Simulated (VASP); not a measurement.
# AlGa2 (P6_3/mmc) in VASP: further runs

AlGa2 is run at these levels: PBE; tasks: relaxation of cell and atoms.

Everything below comes from runs of VASP 6.6.1. Logs are shortened: lines on timing, memory, paths and dates and some standing lists are left out, and cuts for length are marked.

## (1) The cell of the first run

The structure is hexagonal, space group P6_3/mmc (No. 194). The conventional cell has a = 3.014 Å, b = 3.014 Å, c = 13.832 Å, α = 90.00°, β = 90.00°, γ = 120.00°. Al (site symmetry -3m) has 6 Ga at 2.78 Å and 6 Al at 3.01 Å within 3.7 Å. Within 3.4 Å of Ga (site symmetry 3m) lie 7 Ga at 2.57 to 3.01 Å and 3 Al at 2.78 Å.

The cell was generated, and may not be a known phase.

## (2) Relaxation of cell and atoms, PBE

File INCAR:

```
SYSTEM = AlGa2
PREC = Accurate ; ENCUT = 600
EDIFF = 1E-6 ; ISMEAR = 0
SIGMA = 0.1 ; LREAL = .FALSE.
LASPH = .TRUE. ; NELM = 80
ALGO = Fast ; ISIF = 3
LWAVE = .FALSE. ; LCHARG = .FALSE.
GGA = PE ; IBRION = 2
NSW = 90 ; EDIFFG = -0.04
```

File KPOINTS:

```
Automatic mesh
0
G
  6 6 2
  0 0 0
```

File POSCAR:

```
AlGa2
1.0
    3.0144307417      0.0000000000      0.0000000000
   -1.5072153708      2.6105736002      0.0000000000
    0.0000000000      0.0000000000     13.8315705461
Al Ga
2 4
Direct
    0.0000000000      0.0000000000      0.0000000000
    0.0000000000      0.0000000000      0.5000000000
    0.3333333333      0.6666666667      0.8429871298
    0.3333333333      0.6666666667      0.6570128702
    0.6666666667      0.3333333333      0.1570128702
    0.6666666667      0.3333333333      0.3429871298
```

Potentials or basis: VASP PAW PBE potentials, release 64 (Al, Ga_d).

Command:

```bash
cat potpaw_PBE.64/Al/POTCAR potpaw_PBE.64/Ga_d/POTCAR > POTCAR
mpirun -np 1 vasp_std > vasp.out
```

OUTCAR:

```text
SYSTEM = AlGa2
   PREC = Accurate
   ENCUT = 600
   EDIFF = 1E-6
   ISMEAR = 0
   LREAL = .FALSE.
   LASPH = .TRUE.
   NELM = 80
   ISIF = 3
   GGA = PE
   IBRION = 2
   NSW = 90
   EDIFFG = -0.04

 ion  position               nearest neighbor table
   1  0.000  0.000  0.000-   3 2.78   5 2.78   3 2.78   5 2.78   5 2.78   3 2.78
   2  0.000  0.000  0.500-   4 2.78   6 2.78   4 2.78   6 2.78   6 2.78   4 2.78
   3  0.333  0.667  0.843-   4 2.57   1 2.78   1 2.78   1 2.78
   4  0.333  0.667  0.657-   3 2.57   2 2.78   2 2.78   2 2.78
   5  0.667  0.333  0.157-   6 2.57   1 2.78   1 2.78   1 2.78
   6  0.667  0.333  0.343-   5 2.57   2 2.78   2 2.78   2 2.78

  LATTYP: Found a hexagonal cell.
 ALAT       =     3.0144307417
 C/A-ratio  =     4.5884519272

  Lattice vectors:

 A1 = (   3.0144307417,   0.0000000000,   0.0000000000)
 A2 = (  -1.5072153708,   2.6105736002,   0.0000000000)
 A3 = (   0.0000000000,   0.0000000000,  13.8315705461)

Analysis of symmetry for initial positions (statically):
=====================================================================
 Subroutine PRICEL returns:
 Original cell was already a primitive cell.

 Routine SETGRP: Setting up the symmetry group for a
 hexagonal supercell.

 Subroutine GETGRP returns: Found 24 space group operations
 (whereof 12 operations were pure point group operations)
 out of a pool of 24 trial point group operations.

The static configuration has the point symmetry D_3d.
 The point group associated with its full space group is D_6h.

Analysis of symmetry for dynamics (positions and initial velocities):
=====================================================================
 Subroutine PRICEL returns:
 Original cell was already a primitive cell.

 Routine SETGRP: Setting up the symmetry group for a
 hexagonal supercell.

 Subroutine GETGRP returns: Found 24 space group operations
 (whereof 12 operations were pure point group operations)
 out of a pool of 24 trial point group operations.

The dynamic configuration has the point symmetry D_3d.
 The point group associated with its full space group is D_6h.

 Subroutine INISYM returns: Found 24 space group operations
 (whereof 12 operations are pure point group operations),
 and found     1 'primitive' translations

----------------------------------------------------------------------------------------

                                     Primitive cell

  volume of cell :     108.8461
[... 75 lines left out ...]
   NGXF,Y,Z  is equivalent  to a cutoff of  26.47, 26.47, 26.92 a.u.
 SYSTEM =  AlGa2
   PREC   = accura    normal or accurate (medium, high low for compatibility)
   ISTART =      0    job   : 0-new  1-cont  2-samecut
   ICHARG =      2    charge: 1-file 2-atom 10-const
   ISPIN  =      1    spin polarized calculation?
   LNONCOLLINEAR =      F non collinear calculations
   LSORBIT =      F    spin-orbit coupling
   LASPH  =      T    aspherical Exc in radial PAW
   ENCUT  =  600.0 eV  44.10 Ry    6.64 a.u.   6.02  6.02 27.63*2*pi/ulx,y,z
   NELM   =     80;   NELMIN=  2; NELMDL= -5     # of ELM steps
   EDIFF  = 0.1E-05   stopping-criterion for ELM
   LREAL  =      F    real-space projection
   EDIFFG = -.4E-01   stopping-criterion for IOM
   NSW    =     90    number of steps for IOM
   IBRION =      2    ionic relax: 0-MD 1-quasi-New 2-CG
   NFREE  =      1    steps in history (QN), initial steepest desc. (CG)
   ISIF   =      3    stress and relaxation
   ISYM   =      2    0-nonsym 1-usesym 2-fastsym
   POTIM  = 0.5000    time-step for ionic-motion
   TEBEG  =    0.0;   TEEND  =   0.0 temperature during run
   PSTRESS=    0.0 pullay stress
   NELECT =      58.0000    total number of electrons
   NUPDOWN=      -1.0000    fix difference up-down
   EMIN   =  10.00;   EMAX   =-10.00  energy-range for DOS
   EFERMI =   0.00;   METHOD = LEGACY
   ISMEAR =     0;   SIGMA  =   0.10  broadening in eV -4-tet -1-fermi 0-gaus
   EFERMI_NEDOS =   21; number of points for ismear=-14 and -15
   IALGO  =     68    algorithm
   IMIX   =      4    mixing-type and parameters
     AMIX     =   0.40;   BMIX     =  1.00
     AMIX_MAG =   1.60;   BMIX_MAG =  1.00
  volume/ion in A,a.u.               =      18.14       122.42
  Fermi-wavevector in a.u.,A,eV,Ry     =   1.327231  2.508103 23.967243  1.761543
  Thomas-Fermi vector in A             =   2.456559
   LORBIT       =      0    0 simple, 1 ext, 2 COOP (PROOUT), +10 PAW based schemes
   GGA     = PE    functional components
   LHFCALC =     F    Hartree Fock is set to
   AEXX    =    0.0000 exact exchange contribution
   IVDW    =     0    specifies the selected vdW correction
   LEPSILON=     F    determine dielectric tensor
   LRPA    =     F    only Hartree local field effects (RPA)
 conjugate gradient relaxation of ions
 non-spin polarized calculation
 RMM-DIIS sequential band-by-band and
 Gauss-broadening in eV      SIGMA  =   0.10
  energy-cutoff  :      600.00
  volume of cell :      108.85
 maximum number of plane-waves:      3660
   NGX = 13   NGY = 13   NGZ = 55

--------------------------------------- Ionic step        1  -------------------------------------------

 number of electron      57.9999990 magnetization

 Free energy of the ion-electron system (eV)
  ---------------------------------------------------
  ext. energy  EPLUGINS =         0.00000000
  ---------------------------------------------------
  free energy    TOTEN  =       -19.16089775 eV

  energy without entropy =      -19.14909227  energy(sigma->0) =      -19.15499501

------------------------ aborting loop because EDIFF is reached ----------------------------------------

  FORCE on cell =-STRESS in cart. coord.  units (eV):
  Direction    XX          YY          ZZ          XY          YZ          ZX
  --------------------------------------------------------------------------------------
  -------------------------------------------------------------------------------------
  Total       -1.0471581     -1.0471581      2.1332738     -0.0000000      0.0000000     -0.0000000
  in kB      -15.4138137    -15.4138137     31.4010683     -0.0000000      0.0000000     -0.0000000
  external PRESSURE =       0.1911470 kB  Pullay stress =       0.0000000 kB
[... 227 lines left out ...]
--------------------------------------- Ionic step        7  -------------------------------------------

 number of electron      58.0000053 magnetization

 Free energy of the ion-electron system (eV)
  ---------------------------------------------------
  ext. energy  EPLUGINS =         0.00000000
  ---------------------------------------------------
  free energy    TOTEN  =       -19.20918105 eV

  energy without entropy =      -19.19548314  energy(sigma->0) =      -19.20233209

 E-fermi :   6.2246     XC(G=0): -10.7519

 val. band max:        6.1784724162   @ k =   0.3333   0.1667   0.0000
 cond. band min:       6.2911077667   @ k =   0.1667   0.1667   0.5000
 fundamental gap:      0.1126353505
 Fermi energy:         6.2245542304

 k-point     1 :       0.0000    0.0000    0.0000
  band No.  band energies     occupation
      1      -8.7445      2.00000
      2      -8.7353      2.00000
      3      -8.5911      2.00000
      4      -8.5911      2.00000
      5      -8.5911      2.00000
      6      -8.5911      2.00000
[... 540 lines left out ...]
  FREE ENERGIE OF THE ION-ELECTRON SYSTEM (eV)
  ---------------------------------------------------
  free  energy   TOTEN  =       -19.2091810455 eV

  energy  without entropy=      -19.1954831390  energy(sigma->0) =      -19.20233209

 reached required accuracy - stopping structural energy minimisation
```

OSZICAR:

```text
N       E                     dE             d eps       ncg     rms          rms(c)
DAV:   1     0.427433437776E+03    0.42743E+03   -0.30043E+04   952   0.309E+03
DAV:   2     0.346732319557E+02   -0.39276E+03   -0.38747E+03   984   0.607E+02
DAV:   3    -0.170008570538E+02   -0.51674E+02   -0.50474E+02  1110   0.163E+02
[... 76 lines left out ...]
RMM:   4    -0.192091511502E+02    0.18334E-03   -0.19763E-03  1279   0.359E-01    0.798E-03
RMM:   5    -0.192091788513E+02   -0.27701E-04   -0.30119E-04  1308   0.124E-01    0.771E-03
RMM:   6    -0.192091809899E+02   -0.21385E-05   -0.36994E-05  1241   0.472E-02    0.582E-03
RMM:   7    -0.192091809059E+02    0.83997E-07   -0.12698E-05  1055   0.260E-02    0.168E-03
RMM:   8    -0.192091810455E+02   -0.13960E-06   -0.25790E-06   616   0.153E-02
   7 F= -.19209181E+02 E0= -.19202332E+02  d E =-.729173E-03
```

CONTCAR:

```text
AlGa2
   1.00000000000000
     2.9663672343661256   -0.0000000000009159   -0.0000000000000000
    -1.4831836171346535    2.5689493818572497    0.0000000000000000
     0.0000000000000000    0.0000000000000000   14.2080776847586208
  Al              Ga
     2     4
Direct
     0.0000000000000000    0.0000000000000000    0.0000000000000000
     0.0000000000000000    0.0000000000000000    0.5000000000000000
     0.3333333332999970    0.6666666667000030    0.8430077771335163
     0.3333333332999970    0.6666666667000030    0.6569922228664837
     0.6666666667000030    0.3333333332999970    0.1569922228664838
     0.6666666667000030    0.3333333332999970    0.3430077771335163

  0.00000000E+00  0.00000000E+00  0.00000000E+00
  0.00000000E+00  0.00000000E+00  0.00000000E+00
  0.00000000E+00  0.00000000E+00  0.00000000E+00
  0.00000000E+00  0.00000000E+00  0.00000000E+00
  0.00000000E+00  0.00000000E+00  0.00000000E+00
  0.00000000E+00  0.00000000E+00  0.00000000E+00
```

Wall time 3 min (1 thread of Intel Xeon 6975P-C (Granite Rapids), shared host); peak memory 0.28 GiB.

Results:

```
Free energy                           : -19.2092 eV
Relaxed volume                        : 18.05 Å³/atom
Relaxed cell                          : a = 2.966 Å, b = 2.966 Å, c = 14.208 Å, α = 90.00°, β = 90.00°, γ = 120.00°
Space group after relaxing (to 0.1 Å) : P6_3/mmc (No. 194)
Energy gained by relaxing             : 8.0 meV/atom
Ionic steps                           : 7
Pressure after relaxing               : 0.0 GPa
Largest force after relaxing          : 0.014 eV/Å
```

Forces in eV/Å, atoms in the order of the input:
```
Al   0.000  0.000  0.000
Al   0.000  0.000  0.000
Ga   0.000  0.000  0.014
Ga   0.000  0.000 -0.014
Ga   0.000  0.000 -0.014
Ga   0.000  0.000  0.014
```

Step by step:
| step | energy change (eV) | largest force (eV/Å) | pressure (GPa) | volume (Å³) |
| --- | --- | --- | --- | --- |
| 1 | 0.0000 | 0.0261 | 0.02 | 108.85 |
| 2 | -0.0344 | 0.0278 | -0.14 | 108.86 |
| 3 | -0.0331 | 0.0480 | -0.24 | 108.80 |
| 4 | -0.0475 | 0.0444 | -0.24 | 108.84 |
| 5 | -0.0475 | 0.0471 | -0.29 | 108.84 |
| 6 | -0.0476 | 0.0451 | -0.28 | 108.84 |
| 7 | -0.0483 | 0.0145 | 0.00 | 108.27 |

Final structure:
```
CELL_PARAMETERS angstrom
2.96637 0.00000 0.00000
-1.48318 2.56895 0.00000
0.00000 0.00000 14.20808
ATOMIC_POSITIONS crystal
Al 0.00000 0.00000 0.00000
Al 0.00000 0.00000 0.50000
Ga 0.33333 0.66667 0.84301
Ga 0.33333 0.66667 0.65699
Ga 0.66667 0.33333 0.15699
Ga 0.66667 0.33333 0.34301
```

Caveat: the k points lie up to 0.41 Å⁻¹ apart in the final cell; the highest band isn't always empty, so the run may have too few bands.

## (3) Relaxation of cell and atoms, PBE

This run uses another cell than the first one, of 18.06 Å³/atom.

File INCAR:

```
SYSTEM = AlGa2
  PREC = Accurate
  ENCUT = 600
  EDIFF = 1E-6
  ISMEAR = 0
  SIGMA = 0.1
  LREAL = .FALSE.
  LASPH = .TRUE.
  NELM = 80
  ALGO = Fast
  ISIF = 3
  LWAVE = .FALSE.
  LCHARG = .FALSE.
  GGA = PE
  IBRION = 2
  NSW = 100
  EDIFFG = -0.01
```

File KPOINTS:

```
Automatic mesh
0
G
  12 12 4
  0 0 0
```

File POSCAR:

```
AlGa2
1.0
    2.9676486405      0.0000000000      0.0000000000
   -1.4838243203      2.5700591122      0.0000000000
    0.0000000000      0.0000000000     14.2082188945
Al Ga
2 4
Direct
    0.0000000000      0.0000000000      0.0000000000
    0.0000000000      0.0000000000      0.5000000000
    0.3333333333      0.6666666667      0.8430445496
    0.3333333333      0.6666666667      0.6569554504
    0.6666666667      0.3333333333      0.1569554504
    0.6666666667      0.3333333333      0.3430445496
```

Potentials or basis: VASP PAW PBE potentials, release 64 (Al, Ga_d).

Command:

```bash
cat potpaw_PBE.64/Al/POTCAR potpaw_PBE.64/Ga_d/POTCAR > POTCAR
mpirun -np 1 vasp_std > vasp.out
```

It took 11 min on 1 thread of Intel Xeon 6975P-C (Granite Rapids), shared host; peak memory 0.4 GiB.

Results (log left out):

- Free energy: -19.0622 eV
- Relaxed volume: 17.92 Å³/atom
- Relaxed cell: a = 2.945 Å, b = 2.945 Å, c = 14.309 Å, α = 90.00°, β = 90.00°, γ = 120.00°
- Space group after relaxing (to 0.1 Å): P6_3/mmc (No. 194)
- Energy gained by relaxing: 0.5 meV/atom
- Ionic steps: 9
- Pressure after relaxing: 0.0 GPa
- Largest force after relaxing: 0.009 eV/Å

Forces in eV/Å, atoms in the order of the input:
```
Al   0.000  0.000  0.000
Al   0.000  0.000  0.000
Ga   0.000  0.000 -0.009
Ga   0.000  0.000  0.009
Ga   0.000  0.000  0.009
Ga   0.000  0.000 -0.009
```

Step by step:
```tsv
step	energy change (eV)	largest force (eV/Å)	pressure (GPa)	volume (Å³)
1	0.0000	0.0194	-0.21	108.37
2	-0.0010	0.0222	-0.05	107.99
3	-0.0014	0.0265	0.06	107.75
4	-0.0017	0.0330	0.28	107.27
5	-0.0023	0.0293	0.22	107.28
6	-0.0027	0.0221	0.17	107.30
7	-0.0028	0.0173	0.15	107.30
8	-0.0028	0.0247	0.15	107.30
9	-0.0029	0.0090	0.00	107.49
```

Final structure:
```
CELL_PARAMETERS angstrom
2.94520 0.00000 0.00000
-1.47260 2.55062 0.00000
0.00000 0.00000 14.30931
ATOMIC_POSITIONS crystal
Al 0.00000 0.00000 0.00000
Al 0.00000 0.00000 0.50000
Ga 0.33333 0.66667 0.84253
Ga 0.33333 0.66667 0.65747
Ga 0.66667 0.33333 0.15747
Ga 0.66667 0.33333 0.34253
```

Levels at points of the mesh, in eV from the Fermi level:
```tsv
k point	band 26	band 27	band 28	band 29	band 30	band 31	band 32	band 33
(0.00, 0.00, 0.00)	-4.47	-4.07	0.62	1.06	6.49	8.00	9.85	9.94
(0.50, 0.00, 0.00)	-4.04	-2.78	-2.77	-2.32	-1.32	0.86	1.30	1.60
(0.00, 0.00, 0.50)	-6.28	-1.88	-1.88	3.86	3.86	9.92	9.92	9.92
(0.50, 0.00, 0.50)	-3.75	-3.44	-3.44	-1.15	-1.15	0.14	0.14	3.23
```

Caveat: the highest band isn't always empty, so the run may have too few bands.

Checking the settings:

The output of one of the VASP runs behind these results (AlGa2, PBE, 6×6×2 mesh) holds a warning:

```
Your highest band is occupied at some k-points! Unless you are
performing a calculation for an insulator or semiconductor, without
unoccupied bands, you have included TOO FEW BANDS!! Please increase
the parameter NBANDS in file INCAR to ensure that the highest band
is unoccupied at all k-points. It is always recommended to include
a few unoccupied bands to accelerate the convergence of
molecular-dynamics runs (even for insulators or semiconductors),
since the presence of unoccupied bands improves wavefunction
prediction and helps to suppress 'band-crossings'.
```

With 34 bands the highest one wasn't always empty. A run without an empty band can't tell whether further states should be occupied, and if they should, its results are off.

So the calculation was run again with this line in the INCAR, all else as before:

```
NBANDS = 48
```

The warning no longer appears.

|  | first run | second run |
| --- | --- | --- |
| energy per atom, σ → 0 (eV) | -3.2004 | -3.2004 |
| relaxed volume per atom (Å³) | 18.05 | 18.05 |
| relaxed length of the first cell vector (Å) | 2.966 | 2.966 |
| relaxed length of the third cell vector (Å) | 14.208 | 14.214 |

Here the values hardly move, which could only be known by checking.

Both runs used VASP 6.6.1, the later one in a build with local bug fixes. The second took 192 s on one core of an Intel Xeon 6975P-C, on a shared host.
